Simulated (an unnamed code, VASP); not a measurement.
# ZrSe2 in two plane-wave programs

Wanted: the spread between two codes on one cell, functional and k mesh. The cell is taken from a series of runs on this material, whose earlier steps may have relaxed, scaled, displaced or heated it; both programs get it as it stands.

Method: plane waves, with VASP 6.6.1 beside it; LDA, in the unnamed code.

## (1) Starting point

The cell holds 3 atoms: 1 Zr and 2 Se. Cell: a = 3.505 Å, b = 3.505 Å, c = 30.460 Å, α = 90.0°, β = 90.0°, γ = 120.0°. Vacuum lies along c.

As a file:

```
Zr Se
1.0
     3.50469    0.00000    0.00000
    -1.75234    3.03515    0.00000
     0.00000    0.00000   30.46000
Zr Se
1 2
Direct
  0.33333 0.66667 0.32830
  0.66667 0.33333 0.38427
  0.66667 0.33333 0.27233
```

## (2) VASP: zone-centre phonons, LDA, pair 1

Second derivatives magnify differences that forces hide, and they need a tight electronic threshold.

Lines of VASP's logs that name or quote its potential files are left out.

File INCAR:

```
SYSTEM = ZrSe2
PREC = Accurate
ENCUT = 500
EDIFF = 1E-08
NELM = 120
ISMEAR = 0
SIGMA = 0.01
LREAL = .FALSE.
ALGO = Normal
GGA = CA
NBANDS = 18
LASPH = .TRUE.
LORBIT = 11
LWAVE = .FALSE.
LCHARG = .FALSE.
ISIF = 2
LDIPOL = .TRUE.
IDIPOL = 3
DIPOL = 0.5 0.5 0.328
LVHAR = .TRUE.
IBRION = 8
GGA_COMPAT = .FALSE.
EFERMI = MIDGAP
NELMDL = -8
KPAR = 2
```

File POSCAR:

```
ZrSe2
1.0
    3.5046869053      0.0000000000      0.0000000000
   -1.7523434527      3.0351478923      0.0000000000
    0.0000000000      0.0000000000     30.4600000000
Zr Se
1 2
Direct
    0.3333333333      0.6666666667      0.3282994091
    0.6666666667      0.3333333333      0.3842661156
    0.6666666667      0.3333333333      0.2723327026
```

File KPOINTS:

```
Automatic mesh
0
Gamma
9 9 1
0 0 0
```

PAW data sets: Zr_sv and Se (LDA family, release 64).

The run is started by

```sh
$ mpirun -np 2 vasp_std
```

Numbers of over 12 decimals in the logs are rounded to 6 here.

Output:

```text
[banner, memory and clock lines left out]
running    2 mpi-ranks, on    1 nodes
 distrk:  each k-point on    1 cores,    2 groups
 distr:  one band on    1 cores,    1 groups

 POSCAR found type information on POSCAR ZrSe
 POSCAR found :  2 types and       3 ions
 LDA part: xc-table for (Slater(with rela. corr.)+CA(PZ))
 , standard interpolation
 POSCAR, INCAR and KPOINTS ok, starting setup
 FFT: planning ... GRIDC
 FFT: planning ... GRID_SOFT
 FFT: planning ... GRID
 WAVECAR not read
 entering main loop
       N       E                     dE             d eps       ncg     rms          rms(c)
DAV:   1     0.167964122838E+03    0.16796E+03   -0.98615E+03   520   0.943E+02
DAV:   2    -0.268442387768E+01   -0.17065E+03   -0.16636E+03   610   0.214E+02
DAV:   3    -0.217048817028E+02   -0.19020E+02   -0.18963E+02   784   0.666E+01
DAV:   4    -0.223198830003E+02   -0.61500E+00   -0.61395E+00   646   0.108E+01
DAV:   5    -0.223379374161E+02   -0.18054E-01   -0.18041E-01   672   0.158E+00
DAV:   6    -0.223381886488E+02   -0.25123E-03   -0.25103E-03   594   0.223E-01
DAV:   7    -0.223381944999E+02   -0.58511E-05   -0.58506E-05   680   0.295E-02
DAV:   8    -0.223381946424E+02   -0.14249E-06   -0.14232E-06   608   0.421E-03    0.156E+01
DAV:   9    -0.211323247229E+02    0.12059E+01   -0.48908E+00   502   0.119E+01    0.673E+00
DAV:  10    -0.210114060358E+02    0.12092E+00   -0.10270E+00   522   0.506E+00    0.251E+00
DAV:  11    -0.209787808575E+02    0.32625E-01   -0.20077E-01   540   0.233E+00    0.503E-01
DAV:  12    -0.209767067036E+02    0.20742E-02   -0.14022E-02   638   0.765E-01    0.229E-01
DAV:  13    -0.209761524450E+02    0.55426E-03   -0.37959E-03   550   0.405E-01    0.805E-02
DAV:  14    -0.209762355696E+02   -0.83125E-04   -0.57858E-04   528   0.169E-01    0.506E-02
[...]
DAV:  22    -0.209774106859E+02   -0.42278E-05   -0.85305E-08   536   0.139E-03    0.733E-04
DAV:  23    -0.209774199701E+02   -0.92841E-05   -0.42990E-07   476   0.150E-03    0.552E-04
DAV:  24    -0.209774236687E+02   -0.36987E-05   -0.13159E-07   522   0.862E-04    0.612E-04
DAV:  25    -0.209774246553E+02   -0.98659E-06   -0.13973E-08   478   0.447E-04    0.383E-04
DAV:  26    -0.209774251713E+02   -0.51595E-06   -0.20979E-09   448   0.264E-04    0.725E-05
DAV:  27    -0.209774254016E+02   -0.23034E-06   -0.31766E-10   432   0.146E-04    0.998E-05
DAV:  28    -0.209774254521E+02   -0.50468E-07    0.72286E-10   390   0.103E-04    0.259E-05
DAV:  29    -0.209774254596E+02   -0.75565E-08    0.10188E-09   282   0.368E-05
   1 F= -.20977425E+02 E0= -.20977425E+02  d E =0.000000E+00
 Linear response reoptimize wavefunctions to high precision
DAV:   1    -0.209774254618E+02   -0.22353E-08    0.10160E-09   326   0.166E-05
DAV:   2    -0.209774254618E+02    0.20009E-10    0.10325E-09   278   0.643E-06
DAV:   3    -0.209774254618E+02    0.30923E-10    0.10424E-09   264   0.307E-06
 Linear response DOF=           4
 Linear response progress:
  Degree of freedom:   1/  4
       N       E                     dE             d eps       ncg     rms          rms(c)
RMM:   1    -0.687204366571E+00   -0.68720E+00    0.28892E+00  1672   0.137E+01
RMM:   2    -0.635295700938E+00    0.51909E-01   -0.18151E-01  2335   0.257E+00    0.215E-01
RMM:   3    -0.637461875358E+00   -0.21662E-02   -0.36545E-02  2632   0.749E-01    0.883E-02
RMM:   4    -0.639672610115E+00   -0.22107E-02   -0.70110E-03  3320   0.267E-01    0.498E-02
RMM:   5    -0.640018907697E+00   -0.34630E-03   -0.70244E-04  3326   0.920E-02    0.147E-02
RMM:   6    -0.639968802785E+00    0.50105E-04   -0.98237E-05  3458   0.392E-02    0.195E-03
RMM:   7    -0.639942418397E+00    0.26384E-04   -0.48454E-05  3485   0.190E-02    0.147E-03
RMM:   8    -0.639937484774E+00    0.49336E-05   -0.49123E-05  3616   0.110E-02    0.421E-04
RMM:   9    -0.639942942309E+00   -0.54575E-05   -0.42548E-05  3545   0.690E-03    0.214E-04
RMM:  10    -0.639944829664E+00   -0.18874E-05   -0.32889E-05  3678   0.481E-03    0.180E-04
RMM:  11    -0.639945698519E+00   -0.86885E-06   -0.29838E-05  3717   0.360E-03    0.798E-05
RMM:  12    -0.639946477885E+00   -0.77937E-06   -0.25098E-05  3759   0.280E-03    0.114E-04
RMM:  13    -0.639947720496E+00   -0.12426E-05   -0.21081E-05  3567   0.230E-03    0.877E-05
RMM:  14    -0.639952274900E+00   -0.45544E-05   -0.18115E-05  3426   0.203E-03    0.809E-05
RMM:  15    -0.639949941740E+00    0.23332E-05   -0.15198E-05  3243   0.168E-03    0.582E-05
RMM:  16    -0.639950056903E+00   -0.11516E-06   -0.13071E-05  3566   0.140E-03    0.618E-05
RMM:  17    -0.639949898537E+00    0.15837E-06   -0.10307E-05  3578   0.120E-03    0.100E-04
RMM:  18    -0.639950036286E+00   -0.13775E-06   -0.96026E-06  3675   0.103E-03    0.112E-04
RMM:  19    -0.639950094894E+00   -0.58608E-07   -0.83241E-06  3587   0.898E-04    0.127E-04
RMM:  20    -0.639950458685E+00   -0.36379E-06   -0.73015E-06  3491   0.796E-04    0.130E-04
RMM:  21    -0.639950797561E+00   -0.33888E-06   -0.61146E-06  3494   0.703E-04    0.134E-04
RMM:  22    -0.639951413909E+00   -0.61635E-06   -0.53404E-06  3497   0.633E-04    0.124E-04
 first order change of Fermi-energy   0.13643E+01
 force on displaced ion       1 direction 1 :  -7.265   0.002   0.000
 Linear response progress:
  Degree of freedom:   2/  4
       N       E                     dE             d eps       ncg     rms          rms(c)
RMM:   1    -0.841556636076E+00   -0.84156E+00    0.38301E+00   535   0.152E+01
RMM:   2    -0.824458819408E+00    0.17098E-01   -0.22606E-01   706   0.239E+00    0.523E-01
RMM:   3    -0.805852175349E+00    0.18607E-01   -0.11721E-01   763   0.110E+00    0.445E-01
RMM:   4    -0.792112806931E+00    0.13739E-01   -0.10488E-02   760   0.431E-01    0.120E-01
RMM:   5    -0.792818214879E+00   -0.70541E-03   -0.34922E-03   876   0.204E-01    0.615E-02
RMM:   6    -0.793317347112E+00   -0.49913E-03   -0.13879E-03   921   0.951E-02    0.337E-02
RMM:   7    -0.793585377924E+00   -0.26803E-03   -0.76702E-04   914   0.506E-02    0.724E-03
RMM:   8    -0.793693643643E+00   -0.10827E-03   -0.27667E-04   927   0.247E-02    0.376E-03
RMM:   9    -0.793861921723E+00   -0.16828E-03   -0.23398E-05   827   0.173E-02    0.163E-03
RMM:  10    -0.793936285666E+00   -0.74364E-04   -0.30970E-05   900   0.943E-03    0.893E-04
RMM:  11    -0.793980176267E+00   -0.43891E-04   -0.58528E-05   923   0.613E-03    0.515E-04
RMM:  12    -0.793991458406E+00   -0.11282E-04   -0.39901E-05   882   0.468E-03    0.330E-04
RMM:  13    -0.793985831679E+00    0.56267E-05   -0.25160E-05   921   0.315E-03    0.147E-04
RMM:  14    -0.793981690454E+00    0.41412E-05   -0.22360E-05   926   0.227E-03    0.148E-04
[...]
RMM:  21    -0.793961753122E+00    0.27824E-06   -0.43274E-06   899   0.699E-04    0.438E-05
RMM:  22    -0.793961805188E+00   -0.52066E-07   -0.39312E-06   933   0.619E-04    0.624E-05
RMM:  23    -0.793962017230E+00   -0.21204E-06   -0.32940E-06   905   0.558E-04    0.839E-05
RMM:  24    -0.793962105594E+00   -0.88364E-07   -0.25056E-06   973   0.497E-04    0.101E-04
RMM:  25    -0.793962026507E+00    0.79087E-07   -0.22245E-06   865   0.445E-04    0.110E-04
RMM:  26    -0.793962093630E+00   -0.67123E-07   -0.18413E-06   899   0.399E-04    0.125E-04
RMM:  27    -0.793961956110E+00    0.13752E-06   -0.17939E-06   897   0.361E-04    0.130E-04
RMM:  28    -0.793961787935E+00    0.16818E-06   -0.15645E-06  1018   0.326E-04    0.132E-04
 first order change of Fermi-energy   0.38607E+00
 force on displaced ion       1 direction 3 :   0.000   0.000 -43.957
 Linear response progress:
  Degree of freedom:   3/  4
       N       E                     dE             d eps       ncg     rms          rms(c)
RMM:   1    -0.827486664423E-01   -0.82749E-01   -0.23617E-02  3754   0.130E+00
RMM:   2    -0.767356066670E-01    0.60131E-02   -0.71769E-03  2856   0.390E-01    0.967E-02
RMM:   3    -0.770484129819E-01   -0.31281E-03   -0.84915E-04  3128   0.131E-01    0.535E-02
RMM:   4    -0.774506894361E-01   -0.40228E-03   -0.28371E-04  3092   0.768E-02    0.975E-03
RMM:   5    -0.774544622304E-01   -0.37728E-05   -0.83334E-05  3510   0.314E-02    0.531E-03
RMM:   6    -0.774574238418E-01   -0.29616E-05   -0.16929E-05  3593   0.131E-02    0.274E-03
RMM:   7    -0.774625503773E-01   -0.51265E-05   -0.30740E-06  3627   0.595E-03    0.169E-03
RMM:   8    -0.774644322247E-01   -0.18818E-05    0.16098E-07  3646   0.300E-03    0.374E-04
RMM:   9    -0.774648051565E-01   -0.37293E-06    0.61275E-06  3756   0.144E-03    0.312E-04
RMM:  10    -0.774650185250E-01   -0.21337E-06   -0.87519E-07  3758   0.757E-04    0.708E-05
RMM:  11    -0.774650058166E-01    0.12708E-07    0.17702E-06  3848   0.394E-04    0.496E-05
RMM:  12    -0.774649903997E-01    0.15417E-07   -0.11826E-07  3867   0.211E-04    0.110E-05
RMM:  13    -0.774649732373E-01    0.17162E-07    0.48123E-07  3867   0.114E-04    0.369E-06
RMM:  14    -0.774649672998E-01    0.59375E-08   -0.95554E-08  3881   0.639E-05    0.494E-06
 first order change of Fermi-energy  -0.68224E+00
 force on displaced ion       2 direction 1 :  -2.712   0.003   0.005
 Linear response progress:
  Degree of freedom:   4/  4
       N       E                     dE             d eps       ncg     rms          rms(c)
RMM:   1    -0.160093927616E+00   -0.16009E+00   -0.15092E-01  1115   0.176E+00
RMM:   2    -0.121096428703E+00    0.38997E-01   -0.26458E-02   828   0.645E-01    0.272E-01
RMM:   3    -0.117789617867E+00    0.33068E-02   -0.11190E-02   797   0.343E-01    0.211E-01
RMM:   4    -0.115946779463E+00    0.18428E-02   -0.10845E-03   772   0.149E-01    0.102E-01
RMM:   5    -0.116137448646E+00   -0.19067E-03   -0.16560E-04   867   0.715E-02    0.177E-02
RMM:   6    -0.116226674730E+00   -0.89226E-04    0.39962E-06   941   0.315E-02    0.922E-03
RMM:   7    -0.116285705282E+00   -0.59031E-04    0.22155E-05   976   0.160E-02    0.503E-03
RMM:   8    -0.116351031634E+00   -0.65326E-04    0.10759E-05   912   0.102E-02    0.185E-03
RMM:   9    -0.116375602436E+00   -0.24571E-04    0.10135E-05   998   0.467E-03    0.115E-03
RMM:  10    -0.116426268498E+00   -0.50666E-04    0.27437E-06   924   0.409E-03    0.651E-04
RMM:  11    -0.116446003207E+00   -0.19735E-04    0.47959E-06   986   0.239E-03    0.321E-04
RMM:  12    -0.116452989288E+00   -0.69861E-05    0.38734E-06   961   0.150E-03    0.262E-04
RMM:  13    -0.116454027245E+00   -0.10380E-05    0.40832E-06   960   0.915E-04    0.166E-04
RMM:  14    -0.116454139416E+00   -0.11217E-06    0.14936E-06   975   0.573E-04    0.699E-05
RMM:  15    -0.116453019761E+00    0.11197E-05    0.27412E-06   980   0.354E-04    0.464E-05
RMM:  16    -0.116451890686E+00    0.11291E-05   -0.11841E-06  1017   0.177E-04    0.221E-05
RMM:  17    -0.116450968532E+00    0.92215E-06    0.31526E-07   945   0.140E-04    0.244E-05
RMM:  18    -0.116450554780E+00    0.41375E-06    0.55386E-07   996   0.741E-05    0.948E-06
RMM:  19    -0.116450318497E+00    0.23628E-06   -0.11891E-07   956   0.485E-05    0.491E-06
RMM:  20    -0.116450300090E+00    0.18407E-07   -0.29216E-08  1001   0.256E-05    0.296E-06
RMM:  21    -0.116450295899E+00    0.41907E-08    0.48739E-08   961   0.167E-05    0.140E-06
 first order change of Fermi-energy   0.11321E+01
 force on displaced ion       2 direction 3 :   0.000  -0.000  -4.370
 Linear response finished
```

OUTCAR, selected parts (step 2):

```text
ion  position               nearest neighbor table
   1  0.333  0.667  0.328-   2 2.65   3 2.65   2 2.65   3 2.65   2 2.65   3 2.65
   2  0.667  0.333  0.384-   1 2.65   1 2.65   1 2.65
   3  0.667  0.333  0.272-   1 2.65   1 2.65   1 2.65

  LATTYP: Found a hexagonal cell.
 ALAT       =     3.5046869053
 C/A-ratio  =     8.6912185947

 Subroutine GETGRP returns: Found 12 space group operations
 (whereof  6 operations were pure point group operations)

The static configuration has the point symmetry C_3v.
 The point group associated with its full space group is D_3h.

 Found     12 irreducible k-points:

   k-points           NKPTS =     12   k-points in BZ     NKDIM =     12   number of bands    NBANDS=     18

   dimension x,y,z NGX =    28 NGY =   28 NGZ =  224
   dimension x,y,z NGXF=    56 NGYF=   56 NGZF=  448

   ENCUT  =  500.0 eV  36.75 Ry    6.06 a.u.   6.39  6.39 55.54*2*pi/ulx,y,z

   NELECT =      24.0000    total number of electrons

 k-points in reciprocal lattice and weights: Automatic mesh
   0.00000000  0.00000000  0.00000000       0.012
   0.11111111  0.00000000  0.00000000       0.074
   0.22222222 -0.00000000  0.00000000       0.074
   0.33333333  0.00000000  0.00000000       0.074
   0.44444444 -0.00000000  0.00000000       0.074
   0.11111111  0.11111111  0.00000000       0.074
   0.22222222  0.11111111  0.00000000       0.148
   0.33333333  0.11111111  0.00000000       0.148
   0.44444444  0.11111111  0.00000000       0.074
   0.22222222  0.22222222  0.00000000       0.074
   0.33333333  0.22222222  0.00000000       0.148
   0.33333333  0.33333333  0.00000000       0.025

 dipolmoment           0.000000      0.000000      0.000000 electrons x Angstroem

 average (electrostatic) potential at core
       1 -86.8804       2 -67.1055       3 -67.1054

  Total        2.4937491      2.4937491      0.1533513     -0.0000000     -0.0000000      0.0000000
  in kB       12.3311721     12.3311721      0.7582966     -0.0000000     -0.0000000      0.0000000
  external PRESSURE =       8.4735469 kB  Pullay stress =       0.0000000 kB

  energy-cutoff  :      500.00
  volume of cell :      324.01
      direct lattice vectors                 reciprocal lattice vectors
     3.504686905  0.000000000  0.000000000     0.285332193  0.164736618  0.000000000
    -1.752343453  3.035147892  0.000000000     0.000000000  0.329473237  0.000000000
     0.000000000  0.000000000 30.460000000     0.000000000  0.000000000  0.032829941

 POSITION                                       TOTAL-FORCE (eV/Angst)
 -----------------------------------------------------------------------------------
     -0.00000      2.02343     10.00000        -0.000000      0.000000      0.000000
      1.75234      1.01172     11.70475         0.000000     -0.000000      0.047578
      1.75234      1.01172      8.29525        -0.000000     -0.000000     -0.047578
 -----------------------------------------------------------------------------------
    total drift:                                0.000000     -0.000000     -0.000013

 Eigenvectors and eigenvalues of the dynamical matrix
 ----------------------------------------------------

   1 f  =   11.205060 THz    70.403470 2PiTHz  373.760579 cm-1    46.340385 meV
             X         Y         Z           dx          dy          dz
     -0.000000  2.023432 10.000000     0.000000    0.000000    0.973810
      1.752343  1.011716 11.704746    -0.000000   -0.000000   -0.160771
      1.752343  1.011716  8.295254    -0.000000   -0.000000   -0.160771

   2 f  =    6.661376 THz    41.854657 2PiTHz  222.199570 cm-1    27.549223 meV
             X         Y         Z           dx          dy          dz
     -0.000000  2.023432 10.000000     0.000000    0.000000   -0.000000
      1.752343  1.011716 11.704746    -0.000000   -0.000000   -0.707107
      1.752343  1.011716  8.295254    -0.000000   -0.000000    0.707107

   3 f  =    5.538021 THz    34.796413 2PiTHz  184.728503 cm-1    22.903405 meV
             X         Y         Z           dx          dy          dz
     -0.000000  2.023432 10.000000    -0.565939    0.560682   -0.000000
      1.752343  1.011716 11.704746     0.303627   -0.300807   -0.000000
      1.752343  1.011716  8.295254     0.303627   -0.300807    0.000000

   4 f  =    5.538021 THz    34.796413 2PiTHz  184.728503 cm-1    22.903405 meV
             X         Y         Z           dx          dy          dz
     -0.000000  2.023432 10.000000     0.560682    0.565939   -0.000000
      1.752343  1.011716 11.704746    -0.300807   -0.303627    0.000000
      1.752343  1.011716  8.295254    -0.300807   -0.303627   -0.000000

   5 f  =    2.363093 THz    14.847750 2PiTHz   78.824292 cm-1     9.772962 meV
             X         Y         Z           dx          dy          dz
     -0.000000  2.023432 10.000000    -0.000000    0.000000   -0.000000
      1.752343  1.011716 11.704746     0.502329   -0.497660   -0.000000
      1.752343  1.011716  8.295254    -0.502329    0.497660   -0.000000

   6 f  =    2.363093 THz    14.847750 2PiTHz   78.824292 cm-1     9.772962 meV
             X         Y         Z           dx          dy          dz
     -0.000000  2.023432 10.000000     0.000000   -0.000000    0.000000
      1.752343  1.011716 11.704746    -0.497660   -0.502329    0.000000
      1.752343  1.011716  8.295254     0.497660    0.502329    0.000000

   7 f/i=    0.004606 THz     0.028942 2PiTHz    0.153651 cm-1     0.019050 meV
             X         Y         Z           dx          dy          dz
     -0.000000  2.023432 10.000000     0.197036   -0.571424    0.000000
      1.752343  1.011716 11.704746     0.183631   -0.532546    0.000000
      1.752343  1.011716  8.295254     0.183631   -0.532546    0.000000

   8 f/i=    0.004606 THz     0.028942 2PiTHz    0.153651 cm-1     0.019050 meV
             X         Y         Z           dx          dy          dz
     -0.000000  2.023432 10.000000    -0.571424   -0.197036   -0.000000
      1.752343  1.011716 11.704746    -0.532546   -0.183631   -0.000000
      1.752343  1.011716  8.295254    -0.532546   -0.183631   -0.000000

   9 f/i=    5.010926 THz    31.484576 2PiTHz  167.146496 cm-1    20.723515 meV
             X         Y         Z           dx          dy          dz
     -0.000000  2.023432 10.000000    -0.000000   -0.000000    0.227365
      1.752343  1.011716 11.704746     0.000000    0.000000    0.688587
      1.752343  1.011716  8.295254    -0.000000   -0.000000    0.688587

 ELASTIC MODULI CONTR FROM IONIC RELAXATION (kBar)
 Direction    XX          YY          ZZ          XY          YZ          ZX
 --------------------------------------------------------------------------------
 XX         -78.1595     -7.1991   -132.6544      0.0000     -0.0000     -0.0000
 YY          -7.1991    -78.1595   -132.6544      0.0000      0.0000     -0.0000
 ZZ        -132.6544   -132.6544   -412.3123      0.0000     -0.0000     -0.0000
 XY           0.0000      0.0000      0.0000    -35.4802      0.0000      0.0000
 YZ          -0.0000      0.0000     -0.0000      0.0000    -52.6718      0.0000
 ZX          -0.0000     -0.0000     -0.0000      0.0000      0.0000    -37.2306
 --------------------------------------------------------------------------------

 vacuum level on the upper side and lower side of the slab         2.349         2.349
```

The gap is read on the k-mesh alone, so it is an upper bound where the band edges lie off the mesh. Energies printed during the response cycles are not total energies of the cell.

## Going back: the dipole correction in a response run

The input of VASP's phonon run in step 2 combines linear response (IBRION = 8) with the dipole correction (LDIPOL). VASP doesn't warn of that, but in this version the combination can spoil the modes that move atoms along the normal. The modes show it: a free slab can be moved in any direction at no cost, so three of them must be zero, yet only two lie within 10 cm⁻¹ of zero.

The rerun leaves the dipole correction out. Changes to INCAR:

```diff
-LDIPOL = .TRUE.
-IDIPOL = 3
-DIPOL = 0.5 0.5 0.328
-LVHAR = .TRUE.
-KPAR = 2
+KPAR = 4
```

KPAR shares the k points among the ranks. The runs side by side:

| run | LDIPOL |
| --- | --- |
| first run | on |
| rerun | off |
| finite displacements | on |

The modes in cm⁻¹, with imaginary ones negative and each column sorted, so that a row need not be the same vibration throughout:

| no. | first run | rerun | finite displacements |
| --- | --- | --- | --- |
| 1 | -167.1 | -0.1 | -0.1 |
| 2 | -0.2 | -0.1 | -0.1 |
| 3 | -0.2 | 0.0 | 0.0 |
| 4 | 78.8 | 78.8 | 78.8 |
| 5 | 78.8 | 78.8 | 78.8 |
| 6 | 184.7 | 184.7 | 184.7 |
| 7 | 184.7 | 184.7 | 184.7 |
| 8 | 222.2 | 222.1 | 222.1 |
| 9 | 373.8 | 276.9 | 277.0 |

Finite displacements (IBRION = 6) are an independent check, and do work with the dipole correction. Row by row, the rerun and that check differ by at most 0.1 cm⁻¹. The first run was on 2 MPI ranks of AMD EPYC 9R45 (Zen 5), shared host. The new runs used another build of VASP 6.6.1, on 4 MPI ranks of AMD EPYC (Zen 3) in a virtual machine, shared host.

Row by row, the first run and the rerun differ most at no. 1 (-167.1 against -0.1 cm⁻¹) and no. 9 (373.8 against 276.9 cm⁻¹). The new values replace the first ones. The other numbers above are still those of the first settings.

[end of part 1 of 2]

[Lines on the potential files, build, host, timing and source positions are cut from VASP's logs without a mark.]

[Logs are printed without paths, hosts, clocks, repeated set-up lines and the standing remarks that a program may print on its own settings, such as how far it seeks lower states.]

[Hosts, paths, dates, database ids (printed as entryN), source tags and the programs' standing remarks are cut or masked in the printed files.]

[VASP runs that did not converge can be left out without a line of their own.]
